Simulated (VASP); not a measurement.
# Be3CdTe4 (P1) in VASP: relaxation of cell and atoms with PBE

Aim: the relaxation of cell and atoms of Be3CdTe4 with PBE.

Everything below comes from runs of VASP 6.6.1. Logs are shortened: lines on timing, memory, paths and dates and some standing lists are left out, and cuts for length are marked.

## 1. The crystal as given

The typed cell holds 8 atoms: a = 4.133 Å, b = 4.086 Å, c = 12.188 Å, α = 88.49°, β = 90.71°, γ = 90.72°.

The cell was built by a generator and needn't be a form met in nature.

## 2. Relaxation of cell and atoms, PBE

Contents of INCAR:

```
SYSTEM = Be3CdTe4
PREC = Normal
ENCUT = 520
EDIFF = 1E-5
ISMEAR = 0
SIGMA = 0.05
LREAL = Auto
LASPH = .TRUE.
NELM = 80
ALGO = Fast
ISIF = 3
LWAVE = .FALSE.
LCHARG = .FALSE.
GGA = PE
IBRION = 2
NSW = 110
EDIFFG = -0.03
ISYM = 0
```

Contents of KPOINTS:

```
Automatic mesh
0
G
  4 4 2
  0 0 0
```

Contents of POSCAR:

```
Be3CdTe4
1.0
    4.1327211600     -0.0256789600     -0.0255614200
   -0.0256789600      4.0854359400      0.0541898900
   -0.0747195700      0.1584045400     12.1869756600
Be Cd Te
3 1 4
Direct
    0.9727041500      0.9935823500      0.5147078100
    0.4859197000      0.5050344600      0.7294309300
    0.5006460400      0.5240801600      0.2773877300
    0.9820404100      0.0027614300      0.9896083700
    0.0143585500      0.4795148800      0.6154611300
    0.4919754300      0.9746153200      0.3791511800
    0.5336962800      0.0165705500      0.8370673000
    0.9956972200      0.4832842800      0.1505358200
```

Potentials or basis: VASP PAW PBE potentials, release 64 (Be, Cd, Te).

Run with:

```
cat potpaw_PBE.64/Be/POTCAR potpaw_PBE.64/Cd/POTCAR potpaw_PBE.64/Te/POTCAR > POTCAR
mpirun -np 1 vasp_std > vasp.out
```

OUTCAR:

```text
SYSTEM = Be3CdTe4
   PREC = Normal
   ENCUT = 520
   EDIFF = 1E-5
   ISMEAR = 0
   LREAL = Auto
   LASPH = .TRUE.
   NELM = 80
   ISIF = 3
   GGA = PE
   IBRION = 2
   NSW = 110
   EDIFFG = -0.03
   ISYM = 0

 ion  position               nearest neighbor table
   1  0.973  0.994  0.515-   5 2.37   5 2.41   6 2.57   6 2.73
   2  0.486  0.505  0.729-   7 2.37   5 2.38   7 2.50   5 2.61
   3  0.501  0.524  0.277-   6 2.25   6 2.54   8 2.59   8 2.59
   4  0.982  0.003  0.990-   7 2.61   8 2.81   8 2.85   7 2.96
   5  0.014  0.480  0.615-   1 2.37   2 2.38   1 2.41   2 2.61
   6  0.492  0.975  0.379-   3 2.25   3 2.54   1 2.57   1 2.73
   7  0.534  0.017  0.837-   2 2.37   2 2.50   4 2.61   4 2.96
   8  0.996  0.483  0.151-   3 2.59   3 2.59   4 2.81   4 2.85

IMPORTANT INFORMATION: All symmetrisations will be switched off!
NOSYMM: (Re-)initialisation of all symmetry stuff for point group C_1.

----------------------------------------------------------------------------------------

                                     Primitive cell

  volume of cell :     205.7134

  direct lattice vectors                    reciprocal lattice vectors
     4.132721160 -0.025678960 -0.025561420     0.241989708  0.001501603  0.001464146
    -0.025678960  4.085435940  0.054189890     0.001501603  0.244823445 -0.003172973
    -0.074719570  0.158404540 12.186975660     0.000500881 -0.001085468  0.082071992

  length of vectors
     4.132879986  4.085876010 12.188234111     0.241998796  0.244848610  0.082080698

  position of ions in fractional coordinates (direct lattice)
     0.972704150  0.993582350  0.514707810
     0.485919700  0.505034460  0.729430930
     0.500646040  0.524080160  0.277387730
     0.982040410  0.002761430  0.989608370
     0.014358550  0.479514880  0.615461130
     0.491975430  0.974615320  0.379151180
     0.533696280  0.016570550  0.837067300
     0.995697220  0.483284280  0.150535820

  ion indices of the primitive-cell ions
   primitive index   ion index
                 1           1
                 2           2
                 3           3
                 4           4
                 5           5
                 6           6
                 7           7
                 8           8

----------------------------------------------------------------------------------------

 KPOINTS: Automatic mesh

Automatic generation of k-mesh.
 Grid dimensions read from file:
 generate k-points for:    4    4    2

 Generating k-lattice:

  Cartesian coordinates                     Fractional coordinates (reciprocal lattice)
     0.060497427  0.000375401  0.000366036     0.250000000 -0.000000000 -0.000000000
     0.000375401  0.061205861 -0.000793243    -0.000000000  0.250000000  0.000000000
     0.000250441 -0.000542734  0.041035996     0.000000000  0.000000000  0.500000000

  Length of vectors
     0.060499699  0.061212153  0.041040349

  Shift w.r.t. Gamma in fractional coordinates (k-lattice)
     0.000000000  0.000000000  0.000000000

 Subroutine IBZKPT returns following result:
 ===========================================

 Found     20 irreducible k-points:

 Following reciprocal coordinates:
            Coordinates               Weight
  0.000000  0.000000  0.000000      1.000000
  0.250000 -0.000000  0.000000      2.000000
  0.500000 -0.000000  0.000000      1.000000
 -0.000000  0.250000 -0.000000      2.000000
  0.250000  0.250000 -0.000000      2.000000
  0.500000  0.250000  0.000000      2.000000
[... 12 lines left out ...]
  0.250000  0.500000  0.500000      2.000000
  0.500000  0.500000  0.500000      1.000000
   k-points           NKPTS =     20   k-points in BZ     NKDIM =     20   number of bands    NBANDS=     26
   number of dos      NEDOS =    301   number of ions     NIONS =      8
   total plane-waves  NPLWV =  40320
   dimension x,y,z NGX =    24 NGY =   24 NGZ =   70
   dimension x,y,z NGXF=    48 NGYF=   48 NGZF=  140
   ions per type =               3   1   4
   NGX,Y,Z   is equivalent  to a cutoff of   9.65,  9.77,  9.55 a.u.
   NGXF,Y,Z  is equivalent  to a cutoff of  19.31, 19.53, 19.10 a.u.
 SYSTEM =  Be3CdTe4
   PREC   = normal    normal or accurate (medium, high low for compatibility)
   ISTART =      0    job   : 0-new  1-cont  2-samecut
   ICHARG =      2    charge: 1-file 2-atom 10-const
   ISPIN  =      1    spin polarized calculation?
   LNONCOLLINEAR =      F non collinear calculations
   LSORBIT =      F    spin-orbit coupling
   LASPH  =      T    aspherical Exc in radial PAW
   ENCUT  =  520.0 eV  38.22 Ry    6.18 a.u.   7.68  7.60 22.66*2*pi/ulx,y,z
   NELM   =     80;   NELMIN=  2; NELMDL= -5     # of ELM steps
   EDIFF  = 0.1E-04   stopping-criterion for ELM
   LREAL  =      T    real-space projection
   EDIFFG = -.3E-01   stopping-criterion for IOM
   NSW    =    110    number of steps for IOM
   IBRION =      2    ionic relax: 0-MD 1-quasi-New 2-CG
   NFREE  =      1    steps in history (QN), initial steepest desc. (CG)
   ISIF   =      3    stress and relaxation
   ISYM   =      0    0-nonsym 1-usesym 2-fastsym
   POTIM  = 0.5000    time-step for ionic-motion
   TEBEG  =    0.0;   TEEND  =   0.0 temperature during run
   PSTRESS=    0.0 pullay stress
   NELECT =      42.0000    total number of electrons
   NUPDOWN=      -1.0000    fix difference up-down
   EMIN   =  10.00;   EMAX   =-10.00  energy-range for DOS
   EFERMI =   0.00;   METHOD = LEGACY
   ISMEAR =     0;   SIGMA  =   0.05  broadening in eV -4-tet -1-fermi 0-gaus
   EFERMI_NEDOS =   21; number of points for ismear=-14 and -15
   IALGO  =     68    algorithm
   IMIX   =      4    mixing-type and parameters
     AMIX     =   0.40;   BMIX     =  1.00
     AMIX_MAG =   1.60;   BMIX_MAG =  1.00
  volume/ion in A,a.u.               =      25.71       173.53
  Fermi-wavevector in a.u.,A,eV,Ry     =   0.963985  1.821668 12.643454  0.929268
  Thomas-Fermi vector in A             =   2.093578
   LORBIT       =      0    0 simple, 1 ext, 2 COOP (PROOUT), +10 PAW based schemes
   GGA     = PE    functional components
   LHFCALC =     F    Hartree Fock is set to
   AEXX    =    0.0000 exact exchange contribution
   IVDW    =     0    specifies the selected vdW correction
   LEPSILON=     F    determine dielectric tensor
   LRPA    =     F    only Hartree local field effects (RPA)
 conjugate gradient relaxation of ions
 non-spin polarized calculation
 RMM-DIIS sequential band-by-band and
 Gauss-broadening in eV      SIGMA  =   0.05
  energy-cutoff  :      520.00
  volume of cell :      205.71
 maximum number of plane-waves:      5558
   NGX = 15   NGY = 15   NGZ = 45

--------------------------------------- Ionic step        1  -------------------------------------------

 number of electron      41.9999985 magnetization

 Free energy of the ion-electron system (eV)
  ---------------------------------------------------
  entropy T*S    EENTRO =        -0.00000000
  ext. energy  EPLUGINS =         0.00000000
  ---------------------------------------------------
  free energy    TOTEN  =       -26.53611154 eV

  energy without entropy =      -26.53611154  energy(sigma->0) =      -26.53611154

------------------------ aborting loop because EDIFF is reached ----------------------------------------

  FORCE on cell =-STRESS in cart. coord.  units (eV):
  Direction    XX          YY          ZZ          XY          YZ          ZX
  --------------------------------------------------------------------------------------
  -------------------------------------------------------------------------------------
  Total        0.6698175      3.5077372      0.8147448      0.1724709     -0.1694798      2.2022166
  in kB        5.2168035     27.3196452      6.3455553      1.3432715     -1.3199759     17.1517341
  external PRESSURE =      12.9606680 kB  Pullay stress =       0.0000000 kB
[... 107 lines left out ...]
  FREE ENERGIE OF THE ION-ELECTRON SYSTEM (eV)
  ---------------------------------------------------
  free  energy   TOTEN  =       -27.0866749418 eV

  energy  without entropy=      -27.0866749418  energy(sigma->0) =      -27.08667494

[... ionic steps 4 to 16 ...]

--------------------------------------- Ionic step       17  -------------------------------------------

 number of electron      42.0000024 magnetization

------------------------ aborting loop because EDIFF is reached ----------------------------------------

  FORCE on cell =-STRESS in cart. coord.  units (eV):
  Direction    XX          YY          ZZ          XY          YZ          ZX
  --------------------------------------------------------------------------------------
  -------------------------------------------------------------------------------------
  Total        0.0388670      0.0192624      0.0901941     -0.0015917     -0.0356373     -0.0309761
  in kB        0.3017649      0.1495540      0.7002706     -0.0123584     -0.2766895     -0.2404993
  external PRESSURE =       0.3838632 kB  Pullay stress =       0.0000000 kB
[... 69 lines left out ...]
  energy  without entropy=      -27.2372411751  energy(sigma->0) =      -27.23724118

--------------------------------------- Ionic step       19  -------------------------------------------

 number of electron      42.0000026 magnetization

 Free energy of the ion-electron system (eV)
  ---------------------------------------------------
  entropy T*S    EENTRO =        -0.00000000
  ext. energy  EPLUGINS =         0.00000000
  ---------------------------------------------------
  free energy    TOTEN  =       -27.23754354 eV

  energy without entropy =      -27.23754354  energy(sigma->0) =      -27.23754354

 E-fermi :   4.3904     XC(G=0):  -8.8411

 val. band max:        4.1683718519   @ k =   0.0000   0.0000   0.0000
 cond. band min:       5.9792933542   @ k =   0.0000   0.0000   0.5000
 fundamental gap:      1.8109215023
 Fermi energy:         4.3904340632

 k-point     1 :       0.0000    0.0000    0.0000
  band No.  band energies     occupation
      1      -7.8632      2.00000
      2      -7.3697      2.00000
      3      -7.0105      2.00000
      4      -6.3481      2.00000
      5      -4.2881      2.00000
      6      -4.2870      2.00000
[... 604 lines left out ...]
  FREE ENERGIE OF THE ION-ELECTRON SYSTEM (eV)
  ---------------------------------------------------
  free  energy   TOTEN  =       -27.2375435374 eV

  energy  without entropy=      -27.2375435374  energy(sigma->0) =      -27.23754354

 reached required accuracy - stopping structural energy minimisation
```

It took 12 min on 1 thread of Intel Xeon Platinum 8375C at 2.90GHz (Ice Lake), shared host; peak memory 0.24 GiB.

What came out:

| Property | Result |
| --- | --- |
| Free energy | -27.2375 eV |
| Relaxed volume | 25.79 Å³/atom |
| Relaxed cell | a = 4.148 Å, b = 4.149 Å, c = 11.989 Å, α = 90.03°, β = 90.02°, γ = 90.07° |
| Space group after relaxing (to 0.05 Å) | P-4m2 (No. 115) |
| Energy gained by relaxing | 87.7 meV/atom |
| Ionic steps | 19 |
| Pressure after relaxing | 0.0 GPa |
| Largest force after relaxing | 0.018 eV/Å |
| Band gap on the k mesh | 1.81 eV, indirect (least direct gap 1.85 eV) |

Forces on the atoms (eV/Å):
```
Be   0.006  0.010  0.001
Be  -0.002 -0.013  0.004
Be   0.010  0.007  0.001
Cd   0.000 -0.005  0.007
Te   0.002 -0.008 -0.008
Te   0.006  0.001 -0.001
Te  -0.013 -0.006 -0.003
Te  -0.010  0.014  0.000
```

Step by step:
```tsv
step	energy change (eV)	largest force (eV/Å)	pressure (GPa)	volume (Å³)
1	0.0000	2.1562	1.30	205.71
2	-0.5264	0.7114	-1.15	211.91
3	-0.5506	0.5309	-1.60	213.86
4	-0.6449	0.3216	-0.01	206.27
5	-0.6478	0.2923	0.52	204.42
6	-0.6767	0.2123	0.31	205.30
7	-0.6850	0.2241	0.09	206.20
8	-0.6852	0.2045	0.11	206.09
9	-0.6932	0.0899	-0.09	207.03
10	-0.6938	0.1046	-0.22	207.46
11	-0.6974	0.0774	-0.02	206.43
12	-0.6981	0.0723	0.20	205.54
13	-0.7001	0.0470	0.05	206.32
14	-0.7001	0.0472	0.03	206.33
15	-0.7008	0.0373	-0.07	206.75
16	-0.7008	0.0412	-0.07	206.80
17	-0.7011	0.0421	0.04	206.36
18	-0.7011	0.0412	0.03	206.38
19	-0.7014	0.0179	0.02	206.33
```

Final structure:
```yaml
crystal:
  lattice:
    - [4.14773, -0.00340, -0.00125]
    - [-0.00150, 4.14927, -0.00222]
    - [-0.00034, -0.00031, 11.98914]
  atoms:
    - { symbol: Be, position: [0.99535, 0.99660, 0.49899] }
    - { symbol: Be, position: [0.49739, 0.49930, 0.72870] }
    - { symbol: Be, position: [0.49550, 0.49583, 0.26955] }
    - { symbol: Cd, position: [0.00036, 0.99767, 0.99945] }
    - { symbol: Te, position: [0.99707, 0.49758, 0.61344] }
    - { symbol: Te, position: [0.49549, 0.99631, 0.38453] }
    - { symbol: Te, position: [0.49949, 0.99902, 0.84074] }
    - { symbol: Te, position: [0.99640, 0.49713, 0.15794] }
```

Levels at points of the mesh, in eV from the valence-band top:
| k point | band 17 | band 18 | band 19 | band 20 | band 21 | band 22 | band 23 | band 24 | band 25 | band 26 |
| --- | --- | --- | --- | --- | --- | --- | --- | --- | --- | --- |
| (0.00, 0.00, 0.00) | -1.29 | -1.28 | -0.35 | -0.01 | 0.00 | 1.85 | 2.10 | 2.22 | 2.63 | 2.76 |
| (0.50, 0.00, 0.00) | -1.53 | -1.50 | -1.15 | -1.14 | -0.33 | 1.97 | 2.41 | 3.18 | 3.41 | 3.95 |
| (0.00, 0.50, 0.00) | -1.53 | -1.50 | -1.15 | -1.14 | -0.32 | 1.97 | 2.42 | 3.18 | 3.41 | 3.95 |
| (0.50, 0.50, 0.00) | -3.00 | -2.63 | -2.42 | -2.41 | -2.29 | 1.82 | 2.03 | 2.04 | 2.94 | 4.90 |
| (0.00, 0.00, 0.50) | -1.38 | -0.96 | -0.96 | -0.25 | -0.24 | 1.81 | 2.14 | 2.72 | 2.86 | 2.95 |
| (0.50, 0.00, 0.50) | -1.76 | -1.55 | -1.53 | -1.50 | -0.34 | 2.56 | 2.95 | 2.97 | 3.10 | 3.75 |
| (0.00, 0.50, 0.50) | -1.76 | -1.55 | -1.53 | -1.50 | -0.32 | 2.56 | 2.95 | 2.98 | 3.10 | 3.74 |
| (0.50, 0.50, 0.50) | -2.90 | -2.74 | -2.72 | -2.55 | -2.55 | 2.34 | 2.85 | 2.86 | 2.98 | 2.99 |

Caveat: spin-orbit coupling is left out, which moves the levels of the heavy elements. A hybrid or GW would open this gap; PBE tends to underestimate it.

Checking the settings:

The output of the VASP run above holds a warning:

```
You have a (more or less) 'small supercell' and for smaller cells
it is recommended to use the reciprocal-space projection scheme!
The real-space optimization is not efficient for small cells and it
is also less accurate ...
Therefore, set LREAL=.FALSE. in the INCAR file.
```

LREAL = Auto evaluates the projectors on a real-space grid. That approximation is meant to save time in large cells, and LREAL = .FALSE. avoids its error.

The run was repeated with this line in the INCAR, all else as before:

```
LREAL = .FALSE.
```

The warning no longer appears.

|  | first run | second run |
| --- | --- | --- |
| energy per atom, σ → 0 (eV) | -3.4047 | -3.4042 |
| relaxed volume per atom (Å³) | 25.79 | 25.85 |
| relaxed length of the first cell vector (Å) | 4.148 | 4.149 |
| relaxed length of the second cell vector (Å) | 4.149 | 4.150 |
| relaxed length of the third cell vector (Å) | 11.989 | 12.009 |
| gap on the k mesh (eV) | 1.81 | 1.82 |

Here the values hardly move, which could only be known by checking.

Both runs used VASP 6.6.1, the later one in a build with local bug fixes. The second took 292 s on one core of an Intel Xeon 6975P-C, on a shared host.
